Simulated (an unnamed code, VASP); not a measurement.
# AlAs: VASP beside the unnamed code, part 3 of 3

One calculation is typed for both programs; each brings its own data sets. How far apart do they land? The cell is taken from a series of runs on this material, whose earlier steps may have relaxed, scaled, displaced or heated it; both programs get it as it stands.

VASP 6.6.1 and the unnamed code.

So far: The starting structure; VASP: zone-centre phonons, PBEsol, pair 1; the unnamed code: zone-centre phonons, PBEsol, pair 1; Comparison; the unnamed code: zone-centre phonons, PBEsol, pair 2; VASP: zone-centre phonons, PBEsol, pair 2.

## 8. The unnamed code: zone-centre phonons, PBEsol, pair 3

Level of this step: the unnamed code beside VASP: Kohn-Sham DFT, plane waves, PBEsol (unnamed code).

Second derivatives magnify differences that forces hide, and they need a tight electronic threshold.

The cell is taken from a series of runs on this material, whose earlier steps may have relaxed, scaled, displaced or heated it; both programs get it as it stands.

input.yaml reads:

```yaml
crystal:
  lattice:
    - [4.0264185226, 0.0, 0.0]
    - [-2.0132092613, 3.5567203414, 0.0]
    - [0.0, 0.0, 24.7]
  atoms:
    - { symbol: Al, position: [0.3344196457, 0.6688392913, 0.4125648886] }
    - { symbol: As, position: [0.6655803543, 0.3311607087, 0.3971517106] }
  periodic: [true, true, false]
kpoints:
  mp_grid: { grid: [9, 9, 1] }
hamiltonian:
  xc: pbesol
  pseudopotentials: { kind: paw, paw: { folder: soft_1 }, xc_functional: pbe }
scf:
  occupations: { method: fixed }
output:
  eigenvalues: true
phonons:
  method: dfpt
```

Launch:

```console
$ dft run input.yaml --threads 4 --pin off --max-ram 16384MiB --backend cpu --events-out ev --progress --plain --runs-dir out
```

Numbers of over 12 decimals in the logs are rounded to 6 here.

What it wrote:

```text
[...]
Crystal: 2 atoms, lattice volume = 353.725 Å³
Basis set: ecut = 420 eV, 6887 PW (Γ), exchange–correlation on 60×60×360 points (8 copies of the dense FFT grid, shifted against one another)
Bands: 13, of which v1, the nominal top of the filled ones, is band 9 counted from 1 (8 counted from 0)
Symmetry: 2 space group operations
k-points: 25 of 81 (time reversal used)
[...]
k-point 2: bands = [... 5 lower, -15.8270, -8.4479, -6.7139, -6.3625, -2.5015, -1.4207 (-1.4206°), -0.1129, 0.2079]
  k-point 24: bands = [... 5 lower, -15.2448, -9.7828, -7.7690, -5.8864, -2.4068, -0.7226, -0.4357, 0.6762]
  ° read free of the cell's end (the report's vacuum.weakly_bound_levels)
[...]
ASR residual: 6.058e-5 → 0.000e0 eV/Å²; symmetrization residual: 8.486e-7 eV/Å²
  ASR residual per site (eV/Å²): 1.04e-5 6.06e-5
  Γ frequencies (cm⁻¹): 0.00 0.00 0.00 114.66 401.40 403.48
[...]
[key lines of the parts left out:]
SCF converged after 11 iterations
Free energy (F): -5337.285939 eV
Fermi energy:    -5.263513 eV
```

Wall time 22 s (4 threads of Arm Neoverse V1, shared host); peak memory 0.95 GiB.

## 9. VASP: zone-centre phonons, PBEsol, pair 3

The same cell, functional and mesh now go to VASP, with its own data sets.

INCAR reads:

```
SYSTEM = AlAs
PREC = Accurate
ENCUT = 500
EDIFF = 1E-08
NELM = 120
ISMEAR = 0
SIGMA = 0.01
LREAL = .FALSE.
ALGO = Normal
GGA = PS
NBANDS = 10
LORBIT = 11
LWAVE = .FALSE.
LCHARG = .FALSE.
ISIF = 2
LDIPOL = .TRUE.
IDIPOL = 3
DIPOL = 0.5 0.5 0.405
LVHAR = .TRUE.
IBRION = 8
LASPH = .TRUE.
GGA_COMPAT = .FALSE.
EFERMI = MIDGAP
NELMDL = -8
KPAR = 2
```

POSCAR reads:

```
AlAs
1.0
    4.0264185226      0.0000000000      0.0000000000
   -2.0132092613      3.5567203414      0.0000000000
    0.0000000000      0.0000000000     24.7000000000
Al As
1 1
Direct
    0.3344196457      0.6688392913      0.4125648886
    0.6655803543      0.3311607087      0.3971517106
```

KPOINTS reads:

```
Automatic mesh
0
Gamma
9 9 1
0 0 0
```

Potentials, in the order of the species: Al and As (PBE family, release 64).

Launch:

```console
$ mpirun -np 2 vasp_std
```

What it wrote:

```text
[... set-up lines as in an earlier step ...]
 entering main loop
       N       E                     dE             d eps       ncg     rms          rms(c)
DAV:   1     0.434801276500E+02    0.43480E+02   -0.20173E+03   500   0.463E+02
DAV:   2    -0.407490135299E+01   -0.47555E+02   -0.44351E+02   706   0.767E+01
DAV:   3    -0.925828214266E+01   -0.51834E+01   -0.51730E+01   638   0.326E+01
DAV:   4    -0.941421878160E+01   -0.15594E+00   -0.15591E+00   788   0.703E+00
[...]
DAV:  26    -0.890064630880E+01   -0.62138E-07   -0.42819E-10   628   0.805E-05    0.432E-05
DAV:  27    -0.890064632420E+01   -0.15402E-07    0.11850E-10   690   0.378E-05    0.129E-05
DAV:  28    -0.890064633045E+01   -0.62459E-08    0.16356E-10   666   0.326E-05
   1 F= -.89006463E+01 E0= -.89006463E+01  d E =0.000000E+00
 Linear response reoptimize wavefunctions to high precision
DAV:   1    -0.890064633471E+01   -0.42646E-08    0.30544E-10   656   0.155E-05
DAV:   2    -0.890064633470E+01    0.57980E-11    0.33790E-10   820   0.199E-06
 Linear response DOF=           6
 Linear response progress:
[...]
RMM:  10    -0.461834211085E-01   -0.22828E-06    0.44062E-10   980   0.758E-05    0.132E-05
RMM:  11    -0.461834051489E-01    0.15960E-07    0.26275E-10   992   0.356E-05    0.646E-06
RMM:  12    -0.461834081548E-01   -0.30059E-08   -0.36452E-10   996   0.305E-05    0.310E-06
 first order change of Fermi-energy  -0.35265E-02
 force on displaced ion       2 direction 2 :   0.000 -11.921  -0.058
 Linear response progress:
  Degree of freedom:   6/  6
       N       E                     dE             d eps       ncg     rms          rms(c)
RMM:   1    -0.582551748597E-01   -0.58255E-01    0.34647E-02  1195   0.900E-01
RMM:   2    -0.581898546415E-01    0.65320E-04   -0.57641E-04   948   0.147E-01    0.566E-02
RMM:   3    -0.578837025707E-01    0.30615E-03   -0.45850E-04   916   0.736E-02    0.266E-02
RMM:   4    -0.579370245984E-01   -0.53322E-04   -0.63659E-05   939   0.279E-02    0.156E-02
[...]
RMM:  20    -0.582725533260E-01   -0.41721E-07   -0.85055E-09   968   0.211E-05    0.338E-07
RMM:  21    -0.582725647904E-01   -0.11464E-07   -0.43257E-09   916   0.205E-05    0.327E-07
RMM:  22    -0.582725667440E-01   -0.19536E-08   -0.43277E-09   933   0.203E-05    0.118E-07
 first order change of Fermi-energy  -0.30241E+00
 force on displaced ion       2 direction 3 :   0.000  -0.054  -4.597
 Linear response finished
```

Parts of OUTCAR (step 9):

```text
  Total       -0.2216536     -0.8287412      0.0015113      0.0000000      0.0007245      0.0000000
  in kB       -1.0039679     -3.7537379      0.0068452      0.0000000      0.0032815      0.0000000
  external PRESSURE =      -1.5836202 kB  Pullay stress =       0.0000000 kB

 POSITION                                       TOTAL-FORCE (eV/Angst)
 -----------------------------------------------------------------------------------
      0.00000      2.37887     10.19035         0.000000      0.001920      0.007037
      2.01321      1.17785      9.80965        -0.000000     -0.001920     -0.007037
 -----------------------------------------------------------------------------------
    total drift:                                0.000000      0.000087      0.000005

[... 1 part as in an earlier step ...]

[... 1 further part left out ...]
```

## 10. Side by side

What differs besides the data sets and the points named for the pairs above, as far as they apply: the data sets hold 18 valence electrons in the unnamed code (on its PAW soft_1 files) and 8 in VASP. Total energies have different zeros and are not compared.

Compared:

| quantity | unnamed code | VASP | difference |
| --- | --- | --- | --- |
| frequency 1 of the sorted lists (cm⁻¹) | 0.0 | -126.0 | +126.0 |

That frequency is where the two lists differ most. Here are all the zone-centre modes by rising frequency (cm⁻¹; imaginary ones negative). Three are rigid translations and should lie at zero:

| program | modes |
| --- | --- |
| unnamed code | 0.0, 0.0, 0.0, 114.7, 401.4, 403.5 |
| VASP | -126.0, 0.0, 0.0, 140.7, 404.2, 406.2 |

Not compared: the zone-centre modes one by one (VASP has an acoustic mode far from zero). Where the cell holds vacuum, a pressure given here is an average over it and none of the material.

## 11. Results

```yaml
difference_in_frequency_1_of_the_sorted_lists_zone_centre_phonons_pbesol_pair_1: 126 cm⁻¹
difference_in_frequency_1_of_the_sorted_lists_zone_centre_phonons_pbesol_pair_2: 126 cm⁻¹
difference_in_frequency_1_of_the_sorted_lists_zone_centre_phonons_pbesol_pair_3: 126 cm⁻¹
```

The difference in frequency 1 of the sorted lists is 126 cm⁻¹ (zone-centre phonons, PBEsol, pair 1). The data sets hold unlike numbers of valence electrons (18 in the unnamed code and 8 in VASP), so part of the differences may come from the potentials. What causes the difference of the zone-centre phonons, PBEsol, pair 1 pair stays open here. What causes the difference of the zone-centre phonons, PBEsol, pair 2 pair stays open here. What causes the difference of the zone-centre phonons, PBEsol, pair 3 pair stays open here. 2 further pairs of this series are not shown here. Such differences can come from data sets, numerical settings and the points named under the comparisons, not from the functional's error against experiment.

## Rerun: the dipole correction in a response run

Steps 2 and 6, named below, aren't in this part.

The input of VASP's phonon run in step 2 combines linear response (IBRION = 8) with the dipole correction (LDIPOL). VASP doesn't warn of that, but in this version the combination can spoil the modes that move atoms along the normal. The modes show it: a free slab can be moved in any direction at no cost, so three of them must be zero, yet only two lie within 10 cm⁻¹ of zero.

The rerun leaves the dipole correction out. Changes to INCAR:

```diff
-LDIPOL = .TRUE.
-IDIPOL = 3
-DIPOL = 0.5 0.5 0.405
-LVHAR = .TRUE.
-KPAR = 2
+KPAR = 4
```

KPAR shares the k points among the ranks. The runs of the test:

| run | LDIPOL |
| --- | --- |
| first run | on |
| rerun | off |
| finite displacements | on |

The modes in cm⁻¹, with imaginary ones negative and each column sorted, so that a row need not be the same vibration throughout:

| no. | first run | rerun | finite displacements |
| --- | --- | --- | --- |
| 1 | -126.2 | -0.1 | -0.1 |
| 2 | -0.1 | -0.1 | 0.0 |
| 3 | -0.1 | -0.1 | 0.0 |
| 4 | 140.6 | 112.2 | 112.7 |
| 5 | 405.5 | 405.5 | 405.5 |
| 6 | 405.5 | 405.5 | 405.5 |

Finite displacements (IBRION = 6) are an independent check, and do work with the dipole correction. Row by row, the rerun and that check differ by at most 0.5 cm⁻¹. The first run was on 2 MPI ranks of Intel Xeon Platinum 8375C at 2.90GHz (Ice Lake), shared host. The new runs used another build of VASP 6.6.1, on 4 MPI ranks of AMD EPYC (Zen 4) in a virtual machine, shared host.

Other runs of this study shared this setting, and were rerun too (modes are numbered from the lowest):

| run | quantity | first | rerun |
| --- | --- | --- | --- |
| PBEsol phonon run, first cell vector 4.107 Å (step 6) | mode 1 (cm⁻¹) | -126.1 | -0.1 |
|  | mode 4 (cm⁻¹) | 140.7 | 112.4 |
| PBEsol phonon run, first cell vector 4.026 Å (step 9) | mode 1 (cm⁻¹) | -126.0 | -0.1 |
|  | mode 4 (cm⁻¹) | 140.7 | 112.5 |

Row by row, the first run and the rerun differ most at no. 1 (-126.2 against -0.1 cm⁻¹) and no. 4 (140.6 against 112.2 cm⁻¹). These values supersede the first ones. Other numbers and conclusions above still rest on the first settings, and may be off too.

[Lines on the potential files, build, host, timing and source positions are cut from VASP's logs without a mark.]

[Logs are printed without paths, hosts, clocks, repeated set-up lines and the standing remarks that a program may print on its own settings, such as how far it seeks lower states.]

[Hosts, paths, dates, database ids (printed as entryN), source tags and the programs' standing remarks are cut or masked in the printed files.]

[VASP runs that did not converge can be left out without a line of their own.]
